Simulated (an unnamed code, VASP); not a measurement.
# HfTe2 in two plane-wave programs, part 3 of 3

Wanted: the spread between two codes on one cell, functional and k mesh. The cell is taken from a series of runs on this material, whose earlier steps may have relaxed, scaled, displaced or heated it; both programs get it as it stands.

VASP 6.6.1 and the unnamed code.

So far: Set-up; the unnamed code: zone-centre phonons, LDA; VASP: zone-centre phonons, LDA.

### Step 3. VASP: zone-centre phonons, LDA (continued)

Level of this step: LDA; plane waves and PAW (Hf_pv, Te) (VASP).

Numbers of over 12 decimals in the logs are rounded to 6 here.

From OUTCAR (step 3):

```text
ion  position               nearest neighbor table
   1  0.332  0.665  0.323-   3 2.86   2 2.86   3 2.86   3 2.86   2 2.86   2 2.86
   2  0.667  0.334  0.381-   1 2.86   1 2.86   1 2.86   3 3.65
   3  0.667  0.334  0.264-   1 2.86   1 2.86   1 2.86   2 3.65

  LATTYP: Found a base centered orthorhombic cell.
 ALAT       =     3.8399401000
 B/A-ratio  =     1.7149017897
 C/A-ratio  =     8.0730425977

 Subroutine GETGRP returns: Found  4 space group operations
 (whereof  2 operations were pure point group operations)

The static configuration has the point symmetry C_1h.
 The point group associated with its full space group is C_2v.

 Found     43 irreducible k-points:

   k-points           NKPTS =     43   k-points in BZ     NKDIM =     43   number of bands    NBANDS=     17

   dimension x,y,z NGX =    28 NGY =   28 NGZ =  240
   dimension x,y,z NGXF=    56 NGYF=   56 NGZF=  480

   ENCUT  =  500.0 eV  36.75 Ry    6.06 a.u.   7.00  6.95 56.52*2*pi/ulx,y,z

   NELECT =      22.0000    total number of electrons

 k-points in reciprocal lattice and weights: Automatic mesh
   0.00000000  0.00000000  0.00000000       0.007
   0.08333333 -0.00000000  0.00000000       0.028
   0.16666667 -0.00000000  0.00000000       0.028
   0.25000000 -0.00000000  0.00000000       0.028
   0.33333333 -0.00000000  0.00000000       0.028
   0.41666667  0.00000000  0.00000000       0.028
   0.50000000 -0.00000000  0.00000000       0.014
   0.00000000  0.08333333  0.00000000       0.014
   0.08333333  0.08333333  0.00000000       0.028
[...]
0.16666667  0.41666667  0.00000000       0.014
   0.00000000  0.50000000  0.00000000       0.007

 dipolmoment           0.000000      0.000000     -0.000000 electrons x Angstroem

 average (electrostatic) potential at core
       1 -46.0264       2 -97.3728       3 -97.3728

  Total       -0.4936848     -0.1806698      0.0770701      0.0000000      0.0000000      0.0000000
  in kB       -2.0180896     -0.7385438      0.3150477      0.0000000      0.0000000      0.0000000
  external PRESSURE =      -0.8138619 kB  Pullay stress =       0.0000000 kB

  energy-cutoff  :      500.00
  volume of cell :      391.94
      direct lattice vectors                 reciprocal lattice vectors
     3.839940100  0.000000000  0.000000000     0.260420729  0.151857518  0.000000000
    -1.919970050  3.292560075  0.000000000     0.000000000  0.303715035  0.000000000
     0.000000000  0.000000000 31.000000000     0.000000000  0.000000000  0.032258065

 POSITION                                       TOTAL-FORCE (eV/Angst)
 -----------------------------------------------------------------------------------
     -0.00000      2.18916     10.00000         0.000000     -0.000572      0.000000
      1.91997      1.10046     11.82486        -0.000000      0.000286      0.022962
      1.91997      1.10046      8.17514        -0.000000      0.000286     -0.022962
 -----------------------------------------------------------------------------------
    total drift:                                0.000000     -0.000281     -0.000007

 Eigenvectors and eigenvalues of the dynamical matrix
 ----------------------------------------------------

   1 f  =    5.482969 THz    34.450508 2PiTHz  182.892148 cm-1    22.675726 meV
             X         Y         Z           dx          dy          dz
     -0.000000  2.189157 10.000000     0.000000   -0.000000   -0.816026
      1.919970  1.100461 11.824859    -0.000000    0.003141    0.408707
      1.919970  1.100461  8.175141    -0.000000   -0.003141    0.408707

   2 f  =    4.818144 THz    30.273290 2PiTHz  160.715976 cm-1    19.926232 meV
             X         Y         Z           dx          dy          dz
     -0.000000  2.189157 10.000000     0.000000   -0.007050    0.000000
      1.919970  1.100461 11.824859    -0.000000    0.004353    0.707076
      1.919970  1.100461  8.175141    -0.000000    0.004353   -0.707076

   3 f  =    3.870335 THz    24.318033 2PiTHz  129.100486 cm-1    16.006413 meV
             X         Y         Z           dx          dy          dz
     -0.000000  2.189157 10.000000    -0.767381    0.000000   -0.000000
      1.919970  1.100461 11.824859     0.453391   -0.000000    0.000000
      1.919970  1.100461  8.175141     0.453391   -0.000000   -0.000000

   4 f  =    3.711594 THz    23.320630 2PiTHz  123.805435 cm-1    15.349911 meV
             X         Y         Z           dx          dy          dz
     -0.000000  2.189157 10.000000    -0.000000   -0.766993    0.000000
      1.919970  1.100461 11.824859     0.000000    0.453671   -0.006617
      1.919970  1.100461  8.175141     0.000000    0.453671    0.006617

   5 f  =    1.789842 THz    11.245909 2PiTHz   59.702705 cm-1     7.402189 meV
             X         Y         Z           dx          dy          dz
     -0.000000  2.189157 10.000000    -0.000000    0.000000    0.000000
      1.919970  1.100461 11.824859     0.707107   -0.000000    0.000000
      1.919970  1.100461  8.175141    -0.707107    0.000000    0.000000

   6 f  =    1.699223 THz    10.676531 2PiTHz   56.679969 cm-1     7.027417 meV
             X         Y         Z           dx          dy          dz
     -0.000000  2.189157 10.000000     0.000000   -0.000000    0.007438
      1.919970  1.100461 11.824859     0.000000    0.707084    0.001992
      1.919970  1.100461  8.175141    -0.000000   -0.707084    0.001992

   7 f/i=    0.001046 THz     0.006574 2PiTHz    0.034900 cm-1     0.004327 meV
             X         Y         Z           dx          dy          dz
     -0.000000  2.189157 10.000000     0.000000   -0.641617   -0.000000
      1.919970  1.100461 11.824859     0.000000   -0.542369    0.000140
      1.919970  1.100461  8.175141     0.000000   -0.542369   -0.000140

   8 f/i=    0.001709 THz     0.010735 2PiTHz    0.056991 cm-1     0.007066 meV
             X         Y         Z           dx          dy          dz
     -0.000000  2.189157 10.000000     0.641192    0.000000   -0.000000
      1.919970  1.100461 11.824859     0.542620    0.000000   -0.000000
      1.919970  1.100461  8.175141     0.542620    0.000000    0.000000

   9 f/i=    0.440903 THz     2.770275 2PiTHz   14.706940 cm-1     1.823427 meV
             X         Y         Z           dx          dy          dz
     -0.000000  2.189157 10.000000     0.000000   -0.000000    0.577968
      1.919970  1.100461 11.824859     0.000000   -0.004666    0.577022
      1.919970  1.100461  8.175141     0.000000    0.004666    0.577022

 ELASTIC MODULI CONTR FROM IONIC RELAXATION (kBar)
 Direction    XX          YY          ZZ          XY          YZ          ZX
 --------------------------------------------------------------------------------
 XX         -48.5326     -9.9945   -100.1308      0.0000      0.0000      0.0000
 YY          -9.9945    -52.1767    -99.1870     -0.0000     -0.0000      0.0000
 ZZ        -100.1308    -99.1870   -329.7490      0.0000     -0.0000      0.0000
 XY           0.0000     -0.0000      0.0000    -20.2444     -0.0000      0.0000
 YZ          -0.0000     -0.0000     -0.0000     -0.0000    -35.6614      0.0000
 ZX           0.0000      0.0000      0.0000      0.0000      0.0000    -39.1971
 --------------------------------------------------------------------------------

 vacuum level on the upper side and lower side of the slab         2.404         2.404
```

The gap is read on the k-mesh alone, so it is an upper bound where the band edges lie off the mesh. Energies printed during the response cycles are not total energies of the cell. Harder data sets than Hf_pv exist (the GW ones), and pressures, volumes and forces can shift noticeably with them.

### Step 4. Comparison

Known differences besides the potentials themselves: the two LDA forms differ slightly; the unnamed code cuts the interaction across the vacuum, VASP repeats the sheet with a dipole correction (LDIPOL); the data sets hold 58 valence electrons in the unnamed code (on its PAW soft_1 files) and 22 in VASP; the cutoff is 420 eV in the unnamed code and 500 eV in VASP; VASP's log shows a relativistic correction to its local exchange, the unnamed code's none. Total energies have different zeros and are not compared.

Compared:

```
             quantity  unnamed  VASP  difference
optical mode 1 (cm⁻¹)    57.1   56.7     +0.71 %
optical mode 2 (cm⁻¹)    60.0   59.7     +0.50 %
optical mode 3 (cm⁻¹)   123.6  123.8     -0.17 %
optical mode 4 (cm⁻¹)   128.8  129.1     -0.26 %
optical mode 5 (cm⁻¹)   159.9  160.7     -0.51 %
optical mode 6 (cm⁻¹)   181.2  182.9     -0.91 %
```

Modes are paired by rising frequency, not by their patterns, so a pair may set unlike modes beside each other; they are those without the splitting of longitudinal modes. Where the cell holds vacuum, a pressure given here is an average over it and none of the material.

### Step 5. What came out

```yaml
r_m_s_difference_of_the_optical_zone_centre_modes_each_program_s_sorted_by_frequency_zone_centre_phonons_lda: 0.81 cm⁻¹
difference_in_optical_mode_6_zone_centre_phonons_lda: -0.9 %
```

In words: The r.m.s. difference of the optical zone-centre modes, each program's sorted by frequency is 0.81 cm⁻¹ (zone-centre phonons, LDA). The data sets hold unlike numbers of valence electrons (58 in the unnamed code and 22 in VASP), so part of the differences may come from the potentials. Among the rows given in per cent, the largest difference of the zone-centre phonons, LDA pair is in optical mode 6, -0.9 %. What causes the difference of the zone-centre phonons, LDA pair stays open here. How closely two codes agree says nothing of how well the functional describes the real material.

Run times and hardware (DFPT phonons, LDA, HfTe2, 3 atoms, k-mesh 12×12×1), on shared hosts:

| program | cutoff | hardware | wall time |
| --- | --- | --- | --- |
| VASP | 500 eV | 2 MPI ranks of Intel Xeon 6975P-C (Granite Rapids) | not given |
| unnamed code | 420 eV | 4 threads of Arm Neoverse V2 | 2.5 min |

### Going back: the dipole correction in a response run

The input of VASP's phonon run of HfTe2 at LDA combines linear response (IBRION = 8) with the dipole correction (LDIPOL). VASP doesn't warn of that, but in this version the combination can spoil the modes that move atoms along the normal. The modes show it: a free slab can be moved in any direction at no cost, so three of them must be zero, yet only two lie within 10 cm⁻¹ of zero.

The rerun leaves the dipole correction out. Changes to INCAR:

```diff
-LDIPOL = .TRUE.
-IDIPOL = 3
-DIPOL = 0.5 0.5 0.323
-LVHAR = .TRUE.
-KPAR = 2
+KPAR = 16
```

KPAR shares the k points among the ranks. The runs side by side:

| run | LDIPOL |
| --- | --- |
| first run | on |
| rerun | off |
| finite displacements | on |

The modes in cm⁻¹, with imaginary ones negative and each column sorted, so that a row need not be the same vibration throughout:

| no. | first run | rerun | finite displacements | unnamed code, unchanged |
| --- | --- | --- | --- | --- |
| 1 | -14.7 | -0.1 | 0.0 | 0.0 |
| 2 | -0.1 | 0.0 | 0.0 | 0.0 |
| 3 | 0.0 | 0.0 | 0.0 | 0.0 |
| 4 | 56.7 | 56.7 | 56.6 | 57.1 |
| 5 | 59.7 | 59.7 | 59.6 | 60.0 |
| 6 | 123.8 | 123.8 | 123.8 | 123.6 |
| 7 | 129.1 | 129.1 | 129.0 | 128.8 |
| 8 | 160.7 | 160.7 | 160.7 | 159.9 |
| 9 | 182.9 | 180.7 | 181.0 | 181.2 |

Finite displacements (IBRION = 6) are an independent check, and do work with the dipole correction. Row by row, the rerun and that check differ by at most 0.3 cm⁻¹. The first run was on 2 MPI ranks of Intel Xeon 6975P-C (Granite Rapids), shared host. The new runs used another build of VASP 6.6.1, on 16 MPI ranks of AMD EPYC (Zen 3) in a virtual machine, shared host.

Row by row, the first run and the rerun differ most at no. 1 (-14.7 against -0.1 cm⁻¹). Row by row, the rerun and the unnamed code differ by at most 0.9 cm⁻¹. These values supersede the first ones. Other numbers and conclusions above still rest on the first settings, and may be off too.

[Lines on the potential files, build, host, timing and source positions are cut from VASP's logs without a mark.]

[Logs are printed without paths, hosts, clocks, repeated set-up lines and the standing remarks that a program may print on its own settings, such as how far it seeks lower states.]

[Hosts, paths, dates, database ids (printed as entryN), source tags and the programs' standing remarks are cut or masked in the printed files.]

[VASP runs that did not converge can be left out without a line of their own.]
